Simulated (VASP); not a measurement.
# Mg7CoO8 (a cell with a defect) in VASP: further runs

Runs on Mg7CoO8 (a cell with a defect). Level: LDA+U. Tasks: single point.

Everything below comes from runs of VASP 6.6.1. Logs are shortened: lines on timing, memory, paths and dates and some standing lists are left out, and cuts for length are marked.

## (1) The cell of the first run

The cell holds a defect, 16 atoms: a = 6.149 Å, b = 6.149 Å, c = 6.149 Å, α = 60.00°, β = 60.00°, γ = 60.00°.

## (2) Single point, LDA+U, collinear spin, ferromagnetic start

INCAR

```
SYSTEM = Mg7CoO8
ALGO = Normal ; EDIFF = 1E-6
ENCUT = 520 ; GGA = CA
GGA_COMPAT = .FALSE. ; ISIF = 2
ISMEAR = 0 ; ISPIN = 2
ISYM = 0 ; LASPH = .TRUE.
LCHARG = .FALSE. ; LDAU = .TRUE.
LDAUJ = 0 0 0 ; LDAUL = -1 2 -1
LDAUPRINT = 1 ; LDAUTYPE = 2
LDAUU = 0 3.2 0 ; LMAXMIX = 4
LORBIT = 11 ; LREAL = Auto
LWAVE = .FALSE. ; MAGMOM = 0 0 0 0 0 0 0 3 0 0 0 0 0 0 0 0
NBANDS = 86 ; NELM = 200
PREC = Accurate ; SIGMA = 0.01
```

KPOINTS

```
k-points
0
G
  2 2 2
  0 0 0
```

POSCAR

```
Mg7CoO8
1.0
    0.0000000000      4.3481000000      4.3481000000
    4.3481000000      0.0000000000      4.3481000000
    4.3481000000      4.3481000000      0.0000000000
Mg Co O
7 1 8
Direct
    0.9878010300      0.0057530400      0.9997875400
    0.0118038800      0.9804527600      0.5056642300
    0.9940867800      0.4995929100      0.5018981300
    0.4854816700      0.0118115900      0.0032462600
    0.5000057000      0.0016869000      0.4901239900
    0.4926855500      0.5014766500      0.9922720000
    0.5042112800      0.4837419100      0.5051861700
    0.9925552600      0.4956245300      0.0071453000
    0.2465326700      0.2464134700      0.2544617500
    0.2505876800      0.2420425700      0.7473136800
    0.2398825400      0.7674873200      0.2447471300
    0.2519085200      0.7454308000      0.7508721200
    0.7450322800      0.2540688200      0.2419650800
    0.7568658400      0.2451120500      0.7499844900
    0.7513899700      0.7565027500      0.2479999100
    0.7497856600      0.7444421100      0.7378618100
```

Potentials or basis: VASP PAW LDA potentials, release 64 (Mg_sv, Co_sv, O).

On the command line:

```sh
cat potpaw_LDA.64/Mg_sv/POTCAR potpaw_LDA.64/Co_sv/POTCAR potpaw_LDA.64/O/POTCAR > POTCAR
mpirun -np 1 vasp_std > vasp.out
```

OUTCAR:

```text
SYSTEM = Mg7CoO8
   EDIFF = 1E-6
   ENCUT = 520
   GGA = CA
   ISIF = 2
   ISMEAR = 0
   ISPIN = 2
   ISYM = 0
   LASPH = .TRUE.
   LORBIT = 11
   LREAL = Auto
   NELM = 200
   PREC = Accurate

 ion  position               nearest neighbor table
   1  0.988  0.006  1.000-  14 2.09  15 2.11
   2  0.012  0.980  0.506-  11 2.07  12 2.11
   3  0.994  0.500  0.502-  16 2.09
   4  0.485  0.012  0.003-   9 2.11
   5  0.500  0.002  0.490-  15 2.12   9 2.13
   6  0.493  0.501  0.992-  12 2.10
   7  0.504  0.484  0.505-
   8  0.993  0.496  0.007-  13 2.13   9 2.18  15 2.18  12 2.21  16 2.23  10 2.23
   9  0.247  0.246  0.254-   4 2.11   5 2.13   8 2.18
  10  0.251  0.242  0.747-   8 2.23
  11  0.240  0.767  0.245-   2 2.07
  12  0.252  0.745  0.751-   6 2.10   2 2.11   8 2.21
  13  0.745  0.254  0.242-   8 2.13
  14  0.757  0.245  0.750-   1 2.09
  15  0.751  0.757  0.248-   1 2.11   5 2.12   8 2.18
  16  0.750  0.744  0.738-   3 2.09   8 2.23

IMPORTANT INFORMATION: All symmetrisations will be switched off!
NOSYMM: (Re-)initialisation of all symmetry stuff for point group C_1.

----------------------------------------------------------------------------------------

                                     Primitive cell

  volume of cell :     164.4101

  direct lattice vectors                    reciprocal lattice vectors
     0.000000000  4.348100000  4.348100000    -0.114992755  0.114992755  0.114992755
     4.348100000  0.000000000  4.348100000     0.114992755 -0.114992755  0.114992755
     4.348100000  4.348100000  0.000000000     0.114992755  0.114992755 -0.114992755

  length of vectors
     6.149141991  6.149141991  6.149141991     0.199173295  0.199173295  0.199173295

  position of ions in fractional coordinates (direct lattice)
     0.987801030  0.005753040  0.999787540
     0.011803880  0.980452760  0.505664230
     0.994086780  0.499592910  0.501898130
     0.485481670  0.011811590  0.003246260
     0.500005700  0.001686900  0.490123990
     0.492685550  0.501476650  0.992272000
[... 8 lines left out ...]
     0.751389970  0.756502750  0.247999910
     0.749785660  0.744442110  0.737861810

  ion indices of the primitive-cell ions
   primitive index   ion index
                 1           1
                 2           2
                 3           3
                 4           4
                 5           5
                 6           6
[... 8 lines left out ...]
                15          15
                16          16

----------------------------------------------------------------------------------------

 KPOINTS: k-points

Automatic generation of k-mesh.
 Grid dimensions read from file:
 generate k-points for:    2    2    2

 Generating k-lattice:

  Cartesian coordinates                     Fractional coordinates (reciprocal lattice)
    -0.057496378  0.057496378  0.057496378     0.500000000  0.000000000  0.000000000
     0.057496378 -0.057496378  0.057496378     0.000000000  0.500000000  0.000000000
     0.057496378  0.057496378 -0.057496378     0.000000000  0.000000000  0.500000000

  Length of vectors
     0.099586647  0.099586647  0.099586647

  Shift w.r.t. Gamma in fractional coordinates (k-lattice)
     0.000000000  0.000000000  0.000000000

 Subroutine IBZKPT returns following result:
 ===========================================

 Found      8 irreducible k-points:

 Following reciprocal coordinates:
            Coordinates               Weight
  0.000000  0.000000  0.000000      1.000000
  0.500000  0.000000  0.000000      1.000000
[... 48 lines left out ...]
   LORBIT       =     11    0 simple, 1 ext, 2 COOP (PROOUT), +10 PAW based schemes
 LDA+U is selected, type is set to LDAUTYPE =  2
   angular momentum for each species LDAUL =    -1    2   -1
   U (eV)           for each species LDAUU =   0.0  3.2  0.0
   J (eV)           for each species LDAUJ =   0.0  0.0  0.0
   GGA     = CA    functional components
   LHFCALC =     F    Hartree Fock is set to
   AEXX    =    0.0000 exact exchange contribution
   IVDW    =     0    specifies the selected vdW correction
   LEPSILON=     F    determine dielectric tensor
   LRPA    =     F    only Hartree local field effects (RPA)
 spin polarized calculation
 Gauss-broadening in eV      SIGMA  =   0.01
  energy-cutoff  :      520.00
  volume of cell :      164.41
 maximum number of plane-waves:      4477
 NGX is ok and might be reduce to    48
   NGX = 23   NGY = 23   NGZ = 23

atom =   8  type =  2  l = 2

 onsite density matrix

spin component  1

  0.9135  0.0026 -0.0005 -0.0023 -0.0005
  0.0026  0.9154  0.0006 -0.0030  0.0001
 -0.0005  0.0006  0.9484 -0.0002  0.0002
 -0.0023 -0.0030 -0.0002  0.9154  0.0006
 -0.0005  0.0001  0.0002  0.0006  0.9468

spin component  2

  0.6653 -0.2494  0.1401  0.2485  0.0036
 -0.2494  0.5509 -0.0598  0.3233  0.0820
  0.1401 -0.0598  0.1511  0.0483  0.0003
  0.2485  0.3233  0.0483  0.5575  0.0875
  0.0036  0.0820  0.0003  0.0875  0.1276

 occupancies and eigenvectors

  o =  0.0344  v =  0.0000  0.0000  0.0000  0.0000  0.0000  0.4901  0.6171 -0.0175 -0.6152  0.0159      0.0000  0.0000  0.0000  0.0000  0.0000  0.0000  0.0000  0.0000  0.0000  0.0000
  o =  0.1089  v =  0.0000  0.0000  0.0000  0.0000  0.0000 -0.0020 -0.1219 -0.0635 -0.0966  0.9858      0.0000  0.0000  0.0000  0.0000  0.0000  0.0000  0.0000  0.0000  0.0000  0.0000
  o =  0.1168  v =  0.0000  0.0000  0.0000  0.0000  0.0000  0.1747 -0.0829 -0.9755  0.0822 -0.0647      0.0000  0.0000  0.0000  0.0000  0.0000  0.0000  0.0000  0.0000  0.0000  0.0000
  o =  0.8960  v =  0.0000  0.0000  0.0000  0.0000  0.0000 -0.7993  0.5607 -0.1997 -0.0674  0.0483      0.0000  0.0000  0.0000  0.0000  0.0000  0.0000  0.0000  0.0000  0.0000  0.0000
  o =  0.8964  v =  0.0000  0.0000  0.0000  0.0000  0.0000  0.3007  0.5320  0.0642  0.7752  0.1465      0.0000  0.0000  0.0000  0.0000  0.0000  0.0000  0.0000  0.0000  0.0000  0.0000
  o =  0.9117  v =  0.8766 -0.4375  0.0194  0.1993  0.0089  0.0000  0.0000  0.0000  0.0000  0.0000      0.0000  0.0000  0.0000  0.0000  0.0000  0.0000  0.0000  0.0000  0.0000  0.0000
  o =  0.9124  v =  0.1434  0.6333 -0.0039  0.7604 -0.0117  0.0000  0.0000  0.0000  0.0000  0.0000      0.0000  0.0000  0.0000  0.0000  0.0000  0.0000  0.0000  0.0000  0.0000  0.0000
  o =  0.9202  v =  0.4589  0.6382 -0.0094 -0.6178  0.0202  0.0000  0.0000  0.0000  0.0000  0.0000      0.0000  0.0000  0.0000  0.0000  0.0000  0.0000  0.0000  0.0000  0.0000  0.0000
  o =  0.9468  v = -0.0141 -0.0033 -0.1024  0.0202  0.9944  0.0000  0.0000  0.0000  0.0000  0.0000      0.0000  0.0000  0.0000  0.0000  0.0000  0.0000  0.0000  0.0000  0.0000  0.0000
  o =  0.9484  v =  0.0136 -0.0167 -0.9945  0.0047 -0.1024  0.0000  0.0000  0.0000  0.0000  0.0000      0.0000  0.0000  0.0000  0.0000  0.0000  0.0000  0.0000  0.0000  0.0000  0.0000

 number of electron     134.9999990 magnetization       3.0000042

 Free energy of the ion-electron system (eV)
  ---------------------------------------------------
  ext. energy  EPLUGINS =         0.00000000
  ---------------------------------------------------
  free energy    TOTEN  =      -104.40096535 eV

  energy without entropy =     -104.40096535  energy(sigma->0) =     -104.40096535

 E-fermi :   3.5877     XC(G=0): -11.6160

 val. band max:        3.3784777431   @ k =   0.5000   0.5000   0.0000
 cond. band min:       5.3606976751   @ k =   0.0000   0.0000   0.0000
 fundamental gap:      1.9822199319
 Fermi energy:         3.5876814149

 spin component 1

 k-point     1 :       0.0000    0.0000    0.0000
  band No.  band energies     occupation
      1     -91.3195      1.00000
      2     -69.5054      1.00000
      3     -69.3503      1.00000
      4     -69.3014      1.00000
      5     -69.2841      1.00000
      6     -69.2497      1.00000
[... 645 lines left out ...]
     78      12.9751      0.00000
     79      13.1290      0.00000
 Fermi energy:         3.5876814149

 spin component 2

 k-point     1 :       0.0000    0.0000    0.0000
  band No.  band energies     occupation
      1     -88.3817      1.00000
      2     -69.5057      1.00000
      3     -69.3506      1.00000
      4     -69.3016      1.00000
      5     -69.2779      1.00000
      6     -69.2500      1.00000
[... 645 lines left out ...]
     78      13.0565      0.00000
     79      13.1724      0.00000
 [bands above 79 left out]

------------------------ aborting loop because EDIFF is reached ----------------------------------------

  FORCE on cell =-STRESS in cart. coord.  units (eV):
  Direction    XX          YY          ZZ          XY          YZ          ZX
  --------------------------------------------------------------------------------------
  -------------------------------------------------------------------------------------
  Total      -18.9415151    -19.1050111    -19.6308808      0.2272323      0.0100973     -0.0200857
  in kB     -184.5851379   -186.1784074   -191.3030088      2.2143795      0.0983982     -0.1957357
  external PRESSURE =    -187.3555180 kB  Pullay stress =       0.0000000 kB

 VOLUME and BASIS-vectors are now :
 -----------------------------------------------------------------------------
  energy-cutoff  :      520.00
  volume of cell :      164.41
      direct lattice vectors                 reciprocal lattice vectors
     0.000000000  4.348100000  4.348100000    -0.114992755  0.114992755  0.114992755
     4.348100000  0.000000000  4.348100000     0.114992755 -0.114992755  0.114992755
     4.348100000  4.348100000  0.000000000     0.114992755  0.114992755 -0.114992755

 POSITION                                       TOTAL-FORCE (eV/Angst)
 -----------------------------------------------------------------------------------
      4.37219      8.64223      4.32007        -0.173546      0.424045      0.201702
      6.46179      2.25000      4.31443         0.214555     -0.359269     -0.123023
      4.35458      6.50469      6.49467        -0.045641      0.015002      0.191936
      0.06547      2.12504      2.16228        -0.610173      0.146667     -0.289532
      2.13844      4.30518      2.18141         0.172811      0.393385     -0.135445
      6.49497      6.45674      4.32272         0.392112      0.200166      0.368350
[... 8 lines left out ...]
      4.36768      4.34545      6.55647        -0.205777     -0.220507     -0.413946
      6.44521      6.46844      6.49705         0.443668      0.254222      0.120471
 -----------------------------------------------------------------------------------
    total drift:                               -0.002565      0.011045     -0.006203

  FREE ENERGIE OF THE ION-ELECTRON SYSTEM (eV)
  ---------------------------------------------------
  free  energy   TOTEN  =      -104.4009653485 eV

  energy  without entropy=     -104.4009653485  energy(sigma->0) =     -104.40096535

 total charge

# of ion       s       p       d       tot
------------------------------------------
    1        2.068   6.001   0.037   8.106
    2        2.068   5.999   0.035   8.101
    3        2.067   5.999   0.035   8.101
    4        2.067   5.997   0.034   8.098
    5        2.068   6.000   0.036   8.103
    6        2.067   5.997   0.034   8.098
[... 8 lines left out ...]
   15        1.530   3.473   0.000   5.003
   16        1.531   3.466   0.000   4.997
--------------------------------------------------
tot         28.855  75.862   6.909 111.626

 magnetization (x)

# of ion       s       p       d       tot
------------------------------------------
    1       -0.000  -0.000  -0.000  -0.000
    2       -0.000  -0.000  -0.000  -0.000
    3       -0.000  -0.000  -0.000  -0.000
    4       -0.000  -0.000  -0.000  -0.000
    5        0.003   0.003   0.001   0.006
    6       -0.000  -0.000  -0.000  -0.000
[... 8 lines left out ...]
   15        0.004   0.042   0.000   0.045
   16        0.004   0.041   0.000   0.044
--------------------------------------------------
tot          0.032   0.251   2.583   2.866
```

Wall time 12 min (1 thread of Intel Xeon 6975P-C (Granite Rapids), shared host); peak memory 0.39 GiB.

Results:

```yaml
Free_energy: -104.4010 eV
Largest_force: 0.691 eV/Å
Band_gap_on_the_k_mesh: 1.98 eV
Net_moment: 3.00 μB per cell
Site_moments: Mg -0.00, +0.01 (equal values listed once); Co +2.60; O +0.04, -0.00, +0.05 (equal values listed once) μB
Valence_electrons_inside_the_program's_atomic_spheres: Mg 8.11, 8.10, 8.09 (equal values listed once); Co 14.87; O 5.01, 5.00, 5.02 (equal values listed once)
```

Forces on the atoms (eV/Å):
```
Mg  -0.174  0.424  0.202
Mg   0.215 -0.359 -0.123
Mg  -0.046  0.015  0.192
Mg  -0.610  0.147 -0.290
Mg   0.173  0.393 -0.135
Mg   0.392  0.200  0.368
Mg   0.060 -0.377  0.268
Co  -0.046 -0.279  0.099
O   -0.015 -0.080  0.199
O    0.172 -0.018  0.380
O   -0.454  0.454 -0.249
O   -0.211 -0.108 -0.183
O    0.320  0.066 -0.058
O   -0.012 -0.511 -0.376
O   -0.206 -0.221 -0.414
O    0.444  0.254  0.120
```

Levels at points of the mesh, in eV from the valence-band top:
Spin up:
```
           k point  band 66  band 67  band 68  band 69  band 70  band 71  band 72  band 73
(0.00, 0.00, 0.00)    -1.03    -1.00    -0.25    -0.21     2.64     6.06     6.09     6.12
(0.50, 0.00, 0.00)    -1.31    -1.25    -0.45    -0.43     4.98     5.08     7.44     7.61
(0.00, 0.50, 0.00)    -1.31    -1.22    -0.46    -0.41     4.93     5.13     7.51     7.55
(0.00, 0.00, 0.50)    -1.33    -1.21    -0.50    -0.39     4.96     5.10     7.49     7.52
(0.50, 0.50, 0.50)    -1.30    -1.22    -0.50    -0.44     4.92     5.18     7.56     7.63
(0.50, 0.50, 0.00)    -1.40    -1.37    -1.22    -0.25     5.78     5.98     7.30     7.36
(0.00, 0.50, 0.50)    -1.44    -1.34    -1.22    -0.21     5.77     5.96     7.26     7.37
(0.50, 0.00, 0.50)    -1.42    -1.34    -1.21    -0.22     5.75     5.98     7.21     7.39
```
Spin down:
```
           k point  band 64  band 65  band 66  band 67  band 68  band 69
(0.00, 0.00, 0.00)    -0.97    -0.25    -0.23     1.98     2.73     3.36
(0.50, 0.00, 0.00)    -1.25    -0.24    -0.06     2.10     3.21     3.24
(0.00, 0.50, 0.00)    -1.23    -0.20    -0.16     2.07     3.24     3.26
(0.00, 0.00, 0.50)    -1.25    -0.23    -0.08     2.11     3.20     3.23
(0.50, 0.50, 0.50)    -1.22    -0.23    -0.08     2.12     3.18     3.22
(0.50, 0.50, 0.00)    -1.45    -0.29     0.00     2.18     2.82     3.37
(0.00, 0.50, 0.50)    -1.46    -0.24    -0.01     2.14     2.85     3.37
(0.50, 0.00, 0.50)    -1.43    -0.22    -0.02     2.15     2.85     3.37
```

Eigenvalues of the final occupation matrices:
| site | spin | trace | eigenvalues |
| --- | --- | --- | --- |
| site 8 d | 1 | 4.64 | 0.91 0.91 0.92 0.95 0.95 |
| site 8 d | 2 | 2.05 | 0.03 0.11 0.12 0.90 0.90 |

Caveat: the k points lie up to 0.63 Å⁻¹ apart; the cutoff is under 1.25 times the usual one of these potentials, so pressure, stress and relaxed cells hold a basis-set (Pulay) error.

[end of part 1 of 2]

Refining the calculation:

There is a fault in the input of the VASP run above. ENCUT = 520 eV leaves little margin over the default cutoff (ENMAX) of the Mg_sv potential. An incomplete basis shows most in the stress, where it acts as a false pressure (Pulay stress), and so also in a relaxed cell. The usual choice for stresses is about 1.3 times the largest ENMAX.

The run was repeated with this line in the INCAR, all else as before:

```
ENCUT = 650
```

|  | first run | second run |
| --- | --- | --- |
| pressure (GPa) | -18.74 | -17.70 |
| gap on the k mesh (eV) | 1.98 | 1.99 |
| size of the cell's net moment (μB) | 3.00 | 3.00 |
| largest force on an atom, counting any that are held fixed (eV/Å) | 0.691 | 0.690 |

With the change the pressure rises by 1.04 GPa. As far as this setting goes, the second run's values are the better ones. The other settings and the input cell are as before, and weren't tested.

Both runs used VASP 6.6.1, the later one in a build with local bug fixes that don't change this comparison. The second took 55 min on one core of an Intel Xeon Platinum 8375C, on a shared host.
